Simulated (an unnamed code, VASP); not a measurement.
# Cross-check of PtS2 between VASP and the unnamed code, part 2 of 2

Aim: how closely do two programs agree when they are given the same cell, functional and k mesh? The cell is taken from a series of runs on this material, whose earlier steps may have relaxed, scaled, displaced or heated it; both programs get it as it stands.

VASP 6.6.1 and the unnamed code.

So far: The starting structure; VASP: zone-centre phonons, PBE, pair 1.

**3. The unnamed code: zone-centre phonons, PBE, pair 1**

Level of this step: the unnamed code beside VASP: Kohn-Sham DFT, plane waves, PBE (unnamed code).

The unnamed code runs on its PAW soft_1 files.

The same cell, functional, mesh and smearing now go to the unnamed code, which takes its cutoff from its data sets.

File input.yaml:

```yaml
crystal:
  lattice:
    - [3.4155340935, 0.0, 0.0]
    - [-1.7077670467, 3.0183054005, 0.0]
    - [0.0, 0.0, 30.0]
  atoms:
    - { symbol: Pt, position: [0.3434906627, 0.6869813253, 0.3333333333] }
    - { symbol: S, position: [0.661588002, 0.323176004, 0.3803208009] }
    - { symbol: S, position: [0.661588002, 0.323176004, 0.2863458657] }
  periodic: [true, true, false]
kpoints:
  mp_grid: { grid: [15, 15, 1] }
hamiltonian:
  xc: pbe
  pseudopotentials: { kind: paw, paw: { folder: soft_1 } }
scf:
  occupations: { method: methfessel_paxton, width: 0.2 }
output:
  eigenvalues: true
phonons:
  method: dfpt
```

Run with:

```console
$ dft run input.yaml --threads 4 --pin off --max-ram 16384MiB --backend cpu --events-out ev --progress --plain --runs-dir out
```

Numbers of over 12 decimals in the logs are rounded to 6 here.

What it wrote:

```text
zone centre: on kpoints.mp_grid the ground state, and the responses unless they are solved on pairs of k-points, stand on 64 of the mesh's 225 k-points, reduced under 2 symmetry operations, with k and −k counted as one. Each operation leaves every solved displacement unchanged or reverses it
Engine: dft, aarch64-unknown-linux-gnu
Pseudopotentials: kind: paw
Pseudopotential: Pt, paw, valence charge 18, recommended cutoff 420 eV (normal), soft_1/Pt.paw
Pseudopotential: S, paw, valence charge 6, recommended cutoff 420 eV (normal), soft_1/S.paw
Functional definition: PBE
  parameter kappa = 0.804
  parameter beta = 0.066725
  exchange = pbe_x(kappa = kappa, mu = beta*pi^2/3)
  correlation = pbe_c(beta = beta)
Crystal: 3 atoms, lattice volume = 309.274 Å³
Basis set: ecut = 420 eV, 6019 PW (Γ), exchange–correlation on 48×48×432 points (8 copies of the dense FFT grid, shifted against one another)
Bands: 19, of which v1, the nominal top of the filled ones, is band 15 counted from 1 (14 counted from 0)
Symmetry: 4 space group operations
k-points: 64 of 225 (irreducible under 2 space group operations, time reversal used)
Non-local potential: Pt, projectors of the file, l = 0: 3, l = 1: 2, l = 2: 2, l = 3: 1
Non-local potential: S, projectors of the file, l = 0: 2, l = 1: 2, l = 2: 1
PAW form: soft (Blöchl's): semilocal exchange-correlation on the pseudo side does not see the compensation charge
PAW one-centre angular grid: Pt, 590 points (default); XC on 64 Gauss nodes
PAW one-centre angular grid: S, 110 points (default); XC on 64 Gauss nodes
Initial density: superposition of atomic densities (neutral atoms: chi_scale 0, normalization atom)
Initial wavefunctions: pseudopotential atomic-orbital guess
Functional: x = pbe(κ = 0.804, μ = 0.219515), c = pbe(β = 0.066725)
SCF iter   1: F=—  HF=-14329.193768 eV  |F-HF|=—  |Δ(HF+E_count)|=         —  Δρ=3.90e-2  dr2=6.32e0  ethr=3.10e-3  ⟨swp⟩=15.5  Hψ=11797  notcnv=0
preconditioner: auto → LDOS  [metal: Δε(μ)=0.047 eV  Ē_g=8.606 eV  σ=0.200 eV  W_gap=0.20  n_scr=16 (ndim 8)  ℏωp=9.9 eV  f_vac=0.776  D(μ)=2.76/eV (n_scr^D=12)  β→1.0]
SCF iter   2: F=—  HF=-14328.340993 eV  |F-HF|=—  |Δ(HF+E_count)|=   8.53e-1  S|Δr|=    0.00e0  Δρ=1.37e-2  dr2=6.66e-1  ethr=3.10e-3  ⟨swp⟩=3.7  Hψ=3522  notcnv=0
SCF iter   3: F=—  HF=-14328.219429 eV  |F-HF|=—  |Δ(HF+E_count)|=   1.22e-1  S|Δr|=    0.00e0  Δρ=8.08e-3  dr2=2.58e-1  ethr=2.22e-3  ⟨swp⟩=3.3  Hψ=3330  notcnv=0
SCF iter   4: F=—  HF=-14328.149684 eV  |F-HF|=—  |Δ(HF+E_count)|=   6.97e-2  S|Δr|=    0.00e0  Δρ=1.22e-3  dr2=1.13e-2  ethr=8.61e-4  ⟨swp⟩=3.5  Hψ=3290  notcnv=0
SCF iter   5: F=—  HF=-14328.148049 eV  |F-HF|=—  |Δ(HF+E_count)|=   1.64e-3  S|Δr|=    0.00e0  Δρ=3.44e-4  dr2=1.60e-4  ethr=3.77e-5  ⟨swp⟩=3.4  Hψ=2828  notcnv=0
SCF iter   6: F=—  HF=-14328.148211 eV  |F-HF|=—  |Δ(HF+E_count)|=   1.62e-4  S|Δr|=    0.00e0  Δρ=4.27e-5  dr2=6.79e-6  ethr=5.35e-7  ⟨swp⟩=3.7  Hψ=2924  notcnv=0
SCF iter   7: F=—  HF=-14328.148217 eV  |F-HF|=—  |Δ(HF+E_count)|=   5.92e-6  S|Δr|=    0.00e0  Δρ=1.42e-5  dr2=7.91e-7  ethr=2.26e-8  ⟨swp⟩=3.7  Hψ=2929  notcnv=0
SCF iter   8: F=—  HF=-14328.148321 eV  |F-HF|=—  |Δ(HF+E_count)|=   1.05e-4  S|Δr|=    0.00e0  Δρ=3.98e-6  dr2=5.63e-8  ethr=2.64e-9  ⟨swp⟩=3.2  Hψ=2592  notcnv=0
SCF iter   9: F=—  HF=-14328.148321 eV  |F-HF|=—  |Δ(HF+E_count)|=   7.77e-8  S|Δr|=    0.00e0  Δρ=8.91e-7  dr2=1.92e-9  ethr=1.88e-10  ⟨swp⟩=3.8  Hψ=3058  notcnv=0
SCF iter  10: F=—  HF=-14328.148321 eV  |F-HF|=—  |Δ(HF+E_count)|=   3.41e-8  S|Δr|=    0.00e0  Δρ=2.91e-7  dr2=3.10e-10  ethr=6.41e-12  ⟨swp⟩=3.5  Hψ=3010  notcnv=0
SCF iter  11: F=—  HF=-14328.148321 eV  |F-HF|=—  |Δ(HF+E_count)|=   2.74e-9  S|Δr|=    0.00e0  Δρ=8.23e-8  dr2=1.77e-11  ethr=1.03e-12  ⟨swp⟩=3.4  Hψ=2851  notcnv=0
SCF iter  12: F=-14328.148321 eV  HF=-14328.148321 eV  |F-HF|=1.02e-10  |Δ(HF+E_count)|=   1.67e-9  S|Δr|=    0.00e0  Δρ=1.48e-8  dr2=7.18e-13  ethr=1.00e-12  ⟨swp⟩=16.9  Hψ=10597  notcnv=0
SCF 1 converged in 12 iterations: F = -14328.148321 eV  dr2 = 7.18e-13
  greatest PAW one-centre occupation: 1.000 electrons in one spin orbital (limit 2), on the Pt atom at site 0 (counted from 0), in its partial waves of l = 0
DFPT response loops at Γ: preconditioner auto → none (partly filled bands, converged f_vac=0.778); β = 0.50; Broyden in place of MSR1
SCF converged after 12 iterations
Stability not checked: this state was not tested for a lower state beside it, because cold or Methfessel-Paxton smearing, or corrected tetrahedra, fill the levels in a way that the test cannot read (fill_not_monotonic; see scf.lower_state_search)
Free energy (F): -14328.148321 eV
Harris-Foulkes:  -14328.148321 eV  (|F-HF|=1.02e-10)
Internal energy: -14328.149201 eV  (E = F + TS)
E sigma→0 (E₀):  -14328.148541 eV
Entropy (-TS):   0.000880 eV (0.293 meV/atom)
Fermi energy:    -5.215539 eV
--- Per-component energies (eV) ---
  E_band       = -798.508931
  E_kinetic    = 803.678123
  E_local      = -52393.182265  (includes V_loc(G=0)·N_el)
  E_nonlocal   = 273.082567
  E_hartree    = 25643.944236
  E_xc         = -407.487417
  E_vxc        = -433.297222  (∫ρ·V_xc dr)
  E_paw        = -10700.702132  (= ΣΔE_a)
  E_vpaw       = -336.679820  (= ΣTr[D̂ρ^β])
  E_aug_tail   = 0.001113  (compensation charges beyond the density's cutoff)
  E_ewald      = 22452.516574
  E_smearing   = 0.000880  (= −TS)
  E_closure    = 0.000000  (closes the sum)
  Σ components = -14328.148321   (vs F -14328.148321, Δ=0.00e0)
--- Band table (eV; the first three rows and the last of 64) ---
  k-point 0: bands = [... 11 lower, -7.6296, -6.9258, -5.1198, -4.7543, -4.5334, -4.2568, -1.9629, -0.4183]
  k-point 1: bands = [... 11 lower, -7.7050, -6.8733, -5.0505, -4.9044, -4.6846, -4.3614, -1.7227, -0.3478]
  k-point 2: bands = [... 11 lower, -7.9296, -6.7850, -5.2309, -4.9884, -4.8650, -4.6485, -1.1552, -0.1468]
  k-point 63: bands = [... 11 lower, -8.7356, -7.8988, -7.0611, -5.9310, -4.7400, -3.9438, -0.4660, 1.4002]
--- Phonons (Γ-DFPT): 6 representative perturbations + reference, on 64 of 225 k-points (Σ response iterations 34) ---
  k mesh reduced under 2 symmetry operations, with k and −k counted as one. Each operation leaves every solved displacement unchanged or reverses it
  ASR residual: 2.385e-5 → 0.000e0 eV/Å²; symmetrization residual: 6.628e-6 eV/Å²
  ASR residual per site (eV/Å²): 1.63e-5 2.38e-5 2.38e-5
  Γ frequencies (cm⁻¹): 0.00 0.00 0.00 31.93 44.97 120.97 153.30 183.02 311.17
  non-analytic LO–TO correction: not included (Born effective charges unavailable; polar crystals: no LO–TO splitting at Γ)
```

Run time: 96 s. Hardware: 4 threads of Arm Neoverse V1, shared host; peak memory 1.5 GiB.

The column dr2 measures how far the density is from self-consistency, as an energy; F and HF (Harris–Foulkes) agree once it is small.

**4. Differences**

Known differences besides the potentials themselves: the unnamed code cuts the interaction across the vacuum, VASP repeats the sheet with a dipole correction (LDIPOL); the data sets hold 30 valence electrons in the unnamed code (on its PAW soft_1 files) and 22 in VASP; the cutoff is 420 eV in the unnamed code and 500 eV in VASP. Total energies have different zeros and are not compared.

Both answers:

| quantity | unnamed code | VASP | difference |
| --- | --- | --- | --- |
| frequency 5 of the sorted lists (cm⁻¹) | 45.0 | 95.8 | -50.9 |

That frequency is where the two lists differ most. Here are all the zone-centre modes by rising frequency (cm⁻¹; imaginary ones negative). Three are rigid translations and should lie at zero:

| program | modes |
| --- | --- |
| unnamed code | 0.0, 0.0, 0.0, 31.9, 45.0, 121.0, 153.3, 183.0, 311.2 |
| VASP | -50.2, -0.1, 0.0, 34.6, 95.8, 121.6, 151.8, 191.9, 310.2 |

Not compared: the zone-centre modes one by one (VASP has an acoustic mode far from zero). Where the cell holds vacuum, a pressure given here is an average over it and none of the material.

**5. The unnamed code: zone-centre phonons, PBE, pair 2**

Second derivatives magnify differences that forces hide, and they need a tight electronic threshold.

The cell is taken from a series of runs on this material, whose earlier steps may have relaxed, scaled, displaced or heated it; both programs get it as it stands.

input.yaml, the sections that differ from step 3:

```yaml
crystal:
  lattice:
    - [3.485238871, 0.0, 0.0]
    - [-1.7426194355, 2.9579392925, 0.0]
    - [0.0, 0.0, 30.0]
  atoms:
    - { symbol: Pt, position: [0.3208297811, 0.6416595622, 0.3333333333] }
    - { symbol: S, position: [0.6729184428, 0.3458368856, 0.3803101562] }
    - { symbol: S, position: [0.6729184428, 0.3458368856, 0.2863565104] }
  periodic: [true, true, false]
# kpoints, hamiltonian, scf, output, phonons: as in step 3
```

What it wrote:

```text
[...]
Crystal: 3 atoms, lattice volume = 309.274 Å³
Basis set: ecut = 420 eV, 6025 PW (Γ), exchange–correlation on 48×48×432 points (8 copies of the dense FFT grid, shifted against one another)
Bands: 19, of which v1, the nominal top of the filled ones, is band 15 counted from 1 (14 counted from 0)
Symmetry: 4 space group operations
k-points: 64 of 225 (irreducible under 2 space group operations, time reversal used)
[...]
k-point 2: bands = [... 11 lower, -7.8092, -6.7596, -5.5283, -5.0735, -4.8818, -4.2794, -1.0663, -0.1108]
  k-point 63: bands = [... 11 lower, -8.8332, -7.7310, -7.5506, -5.8716, -5.0181, -3.6672, -0.3512, 1.5778]
[...]
ASR residual: 2.071e-5 → 0.000e0 eV/Å²; symmetrization residual: 9.032e-6 eV/Å²
  ASR residual per site (eV/Å²): 2.07e-5 1.74e-5 1.74e-5
  Γ frequencies (cm⁻¹): -67.20 0.00 0.00 0.00 100.13 112.49 157.09 160.72 310.91
[...]
[key lines of the parts left out:]
SCF converged after 12 iterations
Free energy (F): -14328.147960 eV
Fermi energy:    -5.236385 eV
```

The job ended after 98 s (4 threads of Arm Neoverse V1, shared host; peak memory 1.5 GiB).

**6. VASP: zone-centre phonons, PBE, pair 2**

The same cell, functional, mesh and smearing now go to VASP, with its own data sets.

File INCAR:

```
SYSTEM = PtS2
PREC = Accurate
ENCUT = 500
EDIFF = 1E-08
NELM = 120
ISMEAR = 1
SIGMA = 0.2
LREAL = .FALSE.
ALGO = Normal
GGA = PE
NBANDS = 17
LASPH = .TRUE.
LORBIT = 11
LWAVE = .FALSE.
LCHARG = .FALSE.
ISIF = 2
LDIPOL = .TRUE.
IDIPOL = 3
DIPOL = 0.5 0.5 0.333
LVHAR = .TRUE.
IBRION = 8
GGA_COMPAT = .FALSE.
NELMDL = -8
KPAR = 2
```

File POSCAR:

```
PtS2
1.0
    3.4852388710      0.0000000000      0.0000000000
   -1.7426194355      2.9579392925      0.0000000000
    0.0000000000      0.0000000000     30.0000000000
Pt S
1 2
Direct
    0.3208297811      0.6416595622      0.3333333333
    0.6729184428      0.3458368856      0.3803101562
    0.6729184428      0.3458368856      0.2863565104
```

File KPOINTS:

```
Automatic mesh
0
Gamma
15 15 1
0 0 0
```

The projector-augmented-wave data sets are Pt and S (PBE family, release 64).

Run with:

```console
$ mpirun -np 2 vasp_std
```

What it wrote:

```text
[... set-up lines as in an earlier step ...]
 entering main loop
       N       E                     dE             d eps       ncg     rms          rms(c)
DAV:   1     0.172461361712E+03    0.17246E+03   -0.69286E+03  2176   0.889E+02
DAV:   2     0.502130197353E+01   -0.16744E+03   -0.15793E+03  3602   0.164E+02
DAV:   3    -0.143483170925E+02   -0.19370E+02   -0.19132E+02  2759   0.703E+01
DAV:   4    -0.147368264234E+02   -0.38851E+00   -0.38531E+00  3058   0.117E+01
[...]
DAV:  28    -0.136596374948E+02   -0.18827E-07   -0.24100E-10  2289   0.631E-05    0.539E-05
DAV:  29    -0.136596375194E+02   -0.24637E-07    0.13129E-10  2283   0.381E-05    0.149E-05
DAV:  30    -0.136596375283E+02   -0.89326E-08    0.20363E-10  2254   0.230E-05
   1 F= -.13659638E+02 E0= -.13659010E+02  d E =-.188273E-02
 Linear response reoptimize wavefunctions to high precision
DAV:   1    -0.136596375341E+02   -0.58062E-08    0.22446E-10  2217   0.166E-05
DAV:   2    -0.136596375342E+02   -0.31832E-10    0.24493E-10  2075   0.410E-06
 Linear response DOF=           6
 Linear response progress:
[...]
RMM:  20    -0.954423499581E-01   -0.12650E-08   -0.18061E-07  4065   0.640E-05    0.317E-07
RMM:  21    -0.954423504922E-01   -0.53408E-09   -0.17427E-07  4016   0.621E-05    0.211E-07
RMM:  22    -0.954423494998E-01    0.99239E-09   -0.17712E-07  3751   0.616E-05    0.928E-08
 first order change of Fermi-energy  -0.39996E+00
 force on displaced ion       2 direction 2 :  -0.000  -1.100   0.793
 Linear response progress:
  Degree of freedom:   6/  6
       N       E                     dE             d eps       ncg     rms          rms(c)
RMM:   1    -0.148543077724E+00   -0.14854E+00    0.57206E-02  5833   0.212E+00
RMM:   2    -0.141635866024E+00    0.69072E-02   -0.61086E-03  3798   0.546E-01    0.461E-01
RMM:   3    -0.156791189193E+00   -0.15155E-01   -0.37617E-02  4200   0.686E-01    0.801E-01
RMM:   4    -0.135348172008E+00    0.21443E-01   -0.11578E-02  3960   0.432E-01    0.160E-01
[...]
RMM:  19    -0.135748219581E+00    0.31310E-06   -0.10649E-07  4128   0.879E-05    0.389E-06
RMM:  20    -0.135748097583E+00    0.12200E-06   -0.60698E-08  4118   0.773E-05    0.225E-06
RMM:  21    -0.135748094766E+00    0.28175E-08   -0.73012E-08  3951   0.557E-05    0.112E-06
 first order change of Fermi-energy  -0.72768E+00
 force on displaced ion       2 direction 3 :  -0.000   0.791  -6.848
 Linear response finished
```

Hardware: 2 MPI ranks of Intel Xeon 6975P-C (Granite Rapids), shared host.

OUTCAR, selected parts (step 6):

```text
  Total        0.5312493      0.4432437     -0.1475385      0.0000000      0.0000000      0.0000000
  in kB        2.7521109      2.2962020     -0.7643158      0.0000000      0.0000000      0.0000000
  external PRESSURE =       1.4279991 kB  Pullay stress =       0.0000000 kB

 POSITION                                       TOTAL-FORCE (eV/Angst)
 -----------------------------------------------------------------------------------
      0.00000      1.89799     10.00000         0.000000     -0.011124      0.000000
      1.74262      1.02296     11.40930        -0.000000      0.005562     -0.042631
      1.74262      1.02296      8.59070        -0.000000      0.005562      0.042631
 -----------------------------------------------------------------------------------
    total drift:                                0.000000     -0.000024      0.000053

[... 1 part as in an earlier step ...]

[... 1 further part left out ...]
```

**7. Differences**

What differs besides the data sets and the points named for the pairs above, as far as they apply: the data sets hold 30 valence electrons in the unnamed code (on its PAW soft_1 files) and 22 in VASP. Total energies have different zeros and are not compared.

Both answers:

| quantity | unnamed code | VASP | difference |
| --- | --- | --- | --- |
| frequency 4 of the sorted lists (cm⁻¹) | 0.0 | 62.5 | -62.5 |

That frequency is where the two lists differ most. Here are all the zone-centre modes by rising frequency (cm⁻¹; imaginary ones negative). Three are rigid translations and should lie at zero:

| program | modes |
| --- | --- |
| unnamed code | -67.2, 0.0, 0.0, 0.0, 100.1, 112.5, 157.1, 160.7, 310.9 |
| VASP | -61.3, -0.1, 0.0, 62.5, 97.4, 111.6, 160.5, 177.4, 309.8 |

Not compared: the zone-centre modes one by one (VASP has an acoustic mode far from zero). Where the cell holds vacuum, a pressure given here is an average over it and none of the material.

**8. Outcome**

```
difference in frequency 5 of the sorted lists (zone-centre phonons, PBE, pair 1) : -51 cm⁻¹
difference in frequency 4 of the sorted lists (zone-centre phonons, PBE, pair 2) : -63 cm⁻¹
```

**Reading.** The difference in frequency 5 of the sorted lists is -51 cm⁻¹ (zone-centre phonons, PBE, pair 1). The data sets hold unlike numbers of valence electrons (30 in the unnamed code and 22 in VASP), so part of the differences may come from the potentials. What causes the difference of the zone-centre phonons, PBE, pair 1 pair stays open here. What causes the difference of the zone-centre phonons, PBE, pair 2 pair stays open here. Such differences can come from data sets, numerical settings and the points named under the comparisons, not from the functional's error against experiment.

**Correction: the dipole correction in a response run**

The input of VASP's phonon run in step 6 combines linear response (IBRION = 8) with the dipole correction (LDIPOL). VASP doesn't warn of that, but in this version the combination can spoil the modes that move atoms along the normal. The modes show it: a free slab can be moved in any direction at no cost, so three of them must be zero, yet only two lie within 10 cm⁻¹ of zero.

The rerun leaves the dipole correction out. Changes to INCAR:

```diff
-LDIPOL = .TRUE.
-IDIPOL = 3
-DIPOL = 0.5 0.5 0.333
-LVHAR = .TRUE.
-KPAR = 2
+KPAR = 8
```

KPAR shares the k points among the ranks. The runs side by side:

| run | LDIPOL |
| --- | --- |
| first run | on |
| rerun | off |
| finite displacements | on |

The modes in cm⁻¹, with imaginary ones negative and each column sorted, so that a row need not be the same vibration throughout:

| no. | first run | rerun | finite displacements | unnamed code, unchanged |
| --- | --- | --- | --- | --- |
| 1 | -61.3 | -55.4 | -68.0 | -67.2 |
| 2 | -0.1 | -0.1 | -0.3 | 0.0 |
| 3 | 0.0 | 0.0 | 0.0 | 0.0 |
| 4 | 62.5 | 0.1 | 0.5 | 0.0 |
| 5 | 97.4 | 97.4 | 97.3 | 100.1 |
| 6 | 111.6 | 111.6 | 111.5 | 112.5 |
| 7 | 160.5 | 160.5 | 156.9 | 157.1 |
| 8 | 177.4 | 162.4 | 160.7 | 160.7 |
| 9 | 309.8 | 309.6 | 309.5 | 310.9 |

Finite displacements (IBRION = 6) are an independent check, and do work with the dipole correction. Row by row, the rerun and that check differ most at no. 1 (-55.4 against -68.0 cm⁻¹). Where the two methods differ, the frequency stays in doubt. The first run was on 2 MPI ranks of Intel Xeon 6975P-C (Granite Rapids), shared host. The new runs used another build of VASP 6.6.1, on 8 MPI ranks of AMD EPYC (Zen 3) in a virtual machine, shared host.

The same test was made on these other runs of the study (modes are numbered from the lowest):

| run | quantity | first | rerun |
| --- | --- | --- | --- |
| PBE phonon run, first cell vector 3.416 Å | mode 1 (cm⁻¹) | -50.2 | -0.6 |
|  | mode 5 (cm⁻¹) | 95.8 | 38.8 |

Row by row, the first run and the rerun differ most at no. 1 (-61.3 against -55.4 cm⁻¹), no. 4 (62.5 against 0.1 cm⁻¹) and no. 8 (177.4 against 162.4 cm⁻¹). Row by row, the rerun and the unnamed code differ most at no. 1 (-55.4 against -67.2 cm⁻¹).

The new values don't simply replace the first ones:

- PBE phonon run, first cell vector 3.416 Å. Row by row, its rerun and a check by finite displacements differ most at no. 4 (34.6 against 28.3 cm⁻¹). Those frequencies stay in doubt.

[Lines on the potential files, build, host, timing and source positions are cut from VASP's logs without a mark.]

[Logs are printed without paths, hosts, clocks, repeated set-up lines and the standing remarks that a program may print on its own settings, such as how far it seeks lower states.]

[Hosts, paths, dates, database ids (printed as entryN), source tags and the programs' standing remarks are cut or masked in the printed files.]

[VASP runs that did not converge can be left out without a line of their own.]
